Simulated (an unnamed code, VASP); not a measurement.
# PtSe2 in two plane-wave programs, part 2 of 2

Aim: how closely do two programs agree when they are given the same cell, functional and k mesh? Of the first pair: The structure shown is the start of the unnamed-code relaxation below; VASP solves that cell, so the two are compared at the walk's first step.

VASP 6.6.1 and the unnamed code.

So far. Step 3 (VASP: single point, PBE, start cell, pair 1): The run ends at a pressure of -1.95 GPa, with forces up to 1.6 eV/Å. Step 6 (VASP: single point, PBE, relaxed cell, pair 2): The run ends at a pressure of -0.01 GPa, with forces up to 0.0013 eV/Å.

## (8) VASP: zone-centre phonons, PBE

Level of this step: PBE; plane waves and PAW (Pt, Se) (VASP).

Second derivatives magnify differences that forces hide, and they need a tight electronic threshold.

File INCAR:

```
SYSTEM = PtSe2
PREC = Accurate
ENCUT = 500
EDIFF = 1E-08
NELM = 120
ISMEAR = 1
SIGMA = 0.2
LREAL = .FALSE.
ALGO = Normal
GGA = PE
NBANDS = 17
LASPH = .TRUE.
LORBIT = 11
LWAVE = .FALSE.
LCHARG = .FALSE.
ISIF = 2
LDIPOL = .TRUE.
IDIPOL = 3
DIPOL = 0.5 0.5 0.328
LVHAR = .TRUE.
IBRION = 8
GGA_COMPAT = .FALSE.
NELMDL = -8
KPAR = 2
```

File POSCAR:

```
PtSe2
1.0
    3.5265827077      0.0000000000      0.0000000000
   -1.7632913538      3.0541102134      0.0000000000
    0.0000000000      0.0000000000     30.4600000000
Pt Se
1 2
Direct
    0.3333333333      0.6666666667      0.3282994091
    0.6666666667      0.3333333333      0.3788096985
    0.6666666667      0.3333333333      0.2777891197
```

File KPOINTS:

```
Automatic mesh
0
Gamma
15 15 1
0 0 0
```

The projector-augmented-wave data sets are Pt and Se (PBE family, release 64).

Started as:

```
> mpirun -np 2 vasp_std
```

Numbers of over 12 decimals in the logs are rounded to 6 here.

The program printed:

```text
[... set-up lines as in an earlier step ...]
 entering main loop
       N       E                     dE             d eps       ncg     rms          rms(c)
DAV:   1     0.169937758683E+03    0.16994E+03   -0.67549E+03   918   0.885E+02
DAV:   2     0.515407716208E+01   -0.16478E+03   -0.15505E+03  1482   0.158E+02
DAV:   3    -0.131774633092E+02   -0.18332E+02   -0.18049E+02  1192   0.666E+01
DAV:   4    -0.134848117184E+02   -0.30735E+00   -0.30547E+00  1171   0.100E+01
[...]
DAV:  27    -0.128949409258E+02   -0.26046E-07    0.53888E-10   979   0.749E-05    0.294E-05
DAV:  28    -0.128949409673E+02   -0.41539E-07    0.57087E-10   910   0.433E-05    0.109E-05
DAV:  29    -0.128949409750E+02   -0.76541E-08    0.76930E-10   885   0.199E-05
   1 F= -.12894941E+02 E0= -.12898013E+02  d E =0.921519E-02
 Linear response reoptimize wavefunctions to high precision
DAV:   1    -0.128949409791E+02   -0.40845E-08    0.76628E-10   771   0.150E-05
DAV:   2    -0.128949409790E+02    0.68212E-10    0.79281E-10   969   0.391E-06
 Linear response DOF=           4
 Linear response progress:
[...]
RMM:  10    -0.721319119883E-01   -0.33292E-07   -0.27310E-08  7012   0.487E-05    0.154E-05
RMM:  11    -0.721319390152E-01   -0.27027E-07   -0.79915E-09  6867   0.308E-05    0.474E-06
RMM:  12    -0.721319464725E-01   -0.74573E-08   -0.81012E-09  7068   0.175E-05    0.195E-06
 first order change of Fermi-energy   0.41521E-04
 force on displaced ion       2 direction 1 :  -2.976  -0.001  -0.000
 Linear response progress:
  Degree of freedom:   4/  4
       N       E                     dE             d eps       ncg     rms          rms(c)
RMM:   1    -0.123728474132E+00   -0.12373E+00    0.10649E-01  2544   0.168E+00
RMM:   2    -0.117675300241E+00    0.60532E-02   -0.49767E-03  1597   0.476E-01    0.345E-01
RMM:   3    -0.123138735255E+00   -0.54634E-02   -0.29873E-02  1709   0.590E-01    0.477E-01
RMM:   4    -0.110892984593E+00    0.12246E-01   -0.73430E-03  1643   0.324E-01    0.116E-01
[...]
RMM:  24    -0.111231873186E+00   -0.29984E-07    0.82105E-09  1440   0.135E-05    0.291E-07
RMM:  25    -0.111231890900E+00   -0.17714E-07    0.38778E-09  1427   0.132E-05    0.123E-07
RMM:  26    -0.111231893739E+00   -0.28389E-08    0.98285E-09  1306   0.129E-05    0.838E-08
 first order change of Fermi-energy  -0.47211E+00
 force on displaced ion       2 direction 3 :  -0.000   0.000  -7.639
 Linear response finished
```

OUTCAR, selected parts (step 8):

```text
  Total        1.2908641      1.2908641     -0.0093724      0.0000000      0.0000000      0.0000000
  in kB        6.3040901      6.3040901     -0.0457711      0.0000000      0.0000000      0.0000000
  external PRESSURE =       4.1874697 kB  Pullay stress =       0.0000000 kB

 POSITION                                       TOTAL-FORCE (eV/Angst)
 -----------------------------------------------------------------------------------
     -0.00000      2.03607     10.00000        -0.000000     -0.000000      0.000000
      1.76329      1.01804     11.53854         0.000000     -0.000000      0.001377
      1.76329      1.01804      8.46146         0.000000      0.000000     -0.001377
 -----------------------------------------------------------------------------------
    total drift:                                0.000000     -0.000000      0.000007

[... 2 further parts left out ...]
```

Energies printed during the response cycles are not total energies of the cell.

## (9) the unnamed code: zone-centre phonons, PBE

The same cell, functional, mesh and smearing now go to the unnamed code, which takes its cutoff from its data sets.

The cell is taken from a series of runs on this material, whose earlier steps may have relaxed, scaled, displaced or heated it; both programs get it as it stands.

File input.yaml:

```yaml
crystal:
  lattice:
    - [3.5265827077, 0.0, 0.0]
    - [-1.7632913538, 3.0541102134, 0.0]
    - [0.0, 0.0, 30.46]
  atoms:
    - { symbol: Pt, position: [0.3333333333, 0.6666666667, 0.3282994091] }
    - { symbol: Se, position: [0.6666666667, 0.3333333333, 0.3788096985] }
    - { symbol: Se, position: [0.6666666667, 0.3333333333, 0.2777891197] }
  periodic: [true, true, false]
kpoints:
  mp_grid: { grid: [15, 15, 1] }
hamiltonian:
  xc: pbe
  pseudopotentials: { kind: paw, paw: { folder: soft_1 } }
scf:
  occupations: { method: methfessel_paxton, width: 0.2 }
output:
  eigenvalues: true
phonons:
  method: dfpt
```

Started as:

```
> dft run input.yaml --threads 4 --pin off --max-ram 16384MiB --backend cpu --events-out ev --progress --plain --runs-dir out
```

The program printed:

```text
[...]
ASR residual: 2.789e-5 → 0.000e0 eV/Å²; symmetrization residual: 2.919e-5 eV/Å²
  The last average, over the group as it would stand without the narrowing to the FFT grids, took up to 5.619e-6 eV/Å² of the zone centre's force constants
  ASR residual per site (eV/Å²): 2.79e-5 2.14e-5 4.52e-6
  Γ frequencies (cm⁻¹): 0.00 0.00 0.00 104.31 104.31 128.73 128.73 139.35 194.94
  non-analytic LO–TO correction: not included (Born effective charges unavailable; polar crystals: no LO–TO splitting at Γ)
[key lines of the parts left out:]
SCF converged after 11 iterations
Free energy (F): -23462.668327 eV
Fermi energy:    -4.739309 eV
```

Elapsed: 2.5 min, on 4 threads of Arm Neoverse V1, shared host; peak memory 2.1 GiB.

## (10) Differences

What differs besides the data sets and the points named for the pairs above, as far as they apply: the data sets hold 50 valence electrons in the unnamed code (on its PAW soft_1 files) and 22 in VASP; the cutoff is 420 eV in the unnamed code and 500 eV in VASP. Total energies have different zeros and are not compared.

Both answers:

```csv
quantity,unnamed code,VASP,difference
frequency 1 of the sorted lists (cm⁻¹),0.0,-18.7,+18.7
```

That frequency is where the two lists differ most. Here are all the zone-centre modes by rising frequency (cm⁻¹; imaginary ones negative). Three are rigid translations and should lie at zero:

| program | modes |
| --- | --- |
| unnamed code | 0.0, 0.0, 0.0, 104.3, 104.3, 128.7, 128.7, 139.3, 194.9 |
| VASP | -18.7, 0.0, 0.0, 105.7, 105.7, 129.9, 129.9, 145.9, 195.8 |

Not compared: the zone-centre modes one by one (VASP has an acoustic mode far from zero). Where the cell holds vacuum, a pressure given here is an average over it and none of the material.

## (11) What came out

| Quantity | Value |
| --- | --- |
| r.m.s. force difference (single point, PBE, start cell, pair 1) | 0.30 % of the r.m.s. force |
| r.m.s. force difference (single point, PBE, relaxed cell, pair 2) | 0.72 meV/Å |
| difference in frequency 1 of the sorted lists (zone-centre phonons, PBE) | 19 cm⁻¹ |

What this shows: The r.m.s. force difference is 0.30 % of the r.m.s. force (single point, PBE, start cell, pair 1), within the 3 % picked in this series as the mark of a large difference. The data sets hold unlike numbers of valence electrons (50 in the unnamed code and 22 in VASP), so part of the differences may come from the potentials. What causes the difference of the zone-centre phonons, PBE pair stays open here. 4 further pairs of this series are not shown here. Such differences can come from data sets, numerical settings and the points named under the comparisons, not from the functional's error against experiment.

## Going back: the dipole correction in a response run

The input of VASP's phonon run in step 8 combines linear response (IBRION = 8) with the dipole correction (LDIPOL). VASP doesn't warn of that, but in this version the combination can spoil the modes that move atoms along the normal. The modes show it: a free slab can be moved in any direction at no cost, so three of them must be zero, yet only two lie within 10 cm⁻¹ of zero.

The rerun leaves the dipole correction out. Changes to INCAR:

```diff
-LDIPOL = .TRUE.
-IDIPOL = 3
-DIPOL = 0.5 0.5 0.328
-LVHAR = .TRUE.
-KPAR = 2
+KPAR = 8
```

KPAR shares the k points among the ranks. The runs of the test:

| run | LDIPOL |
| --- | --- |
| first run | on |
| rerun | off |
| finite displacements | on |

The modes in cm⁻¹, with imaginary ones negative and each column sorted, so that a row need not be the same vibration throughout:

| no. | first run | rerun | finite displacements | unnamed code, unchanged |
| --- | --- | --- | --- | --- |
| 1 | -18.7 | 0.0 | 0.0 | 0.0 |
| 2 | 0.0 | 0.0 | 0.0 | 0.0 |
| 3 | 0.0 | 0.0 | 0.0 | 0.0 |
| 4 | 105.7 | 105.7 | 104.9 | 104.3 |
| 5 | 105.7 | 105.7 | 104.9 | 104.3 |
| 6 | 129.9 | 129.9 | 129.9 | 128.7 |
| 7 | 129.9 | 129.9 | 129.9 | 128.7 |
| 8 | 145.9 | 140.8 | 139.6 | 139.3 |
| 9 | 195.8 | 195.4 | 195.4 | 194.9 |

Finite displacements (IBRION = 6) are an independent check, and do work with the dipole correction. Row by row, the rerun and that check differ by at most 1.3 cm⁻¹. Differences are taken before rounding. The first run was on 2 MPI ranks of Intel Xeon Platinum 8488C (Sapphire Rapids), shared host. The new runs used another build of VASP 6.6.1, on 8 MPI ranks of AMD EPYC (Zen 4) in a virtual machine, shared host.

Row by row, the first run and the rerun differ most at no. 1 (-18.7 against 0.0 cm⁻¹) and no. 8 (145.9 against 140.8 cm⁻¹). Row by row, the rerun and the unnamed code differ by at most 1.5 cm⁻¹. The new values replace the first ones. The other numbers above are still those of the first settings.

[Lines on the potential files, build, host, timing and source positions are cut from VASP's logs without a mark.]

[Logs are printed without paths, hosts, clocks, repeated set-up lines and the standing remarks that a program may print on its own settings, such as how far it seeks lower states.]

[Hosts, paths, dates, database ids (printed as entryN), source tags and the programs' standing remarks are cut or masked in the printed files.]

[VASP runs that did not converge can be left out without a line of their own.]
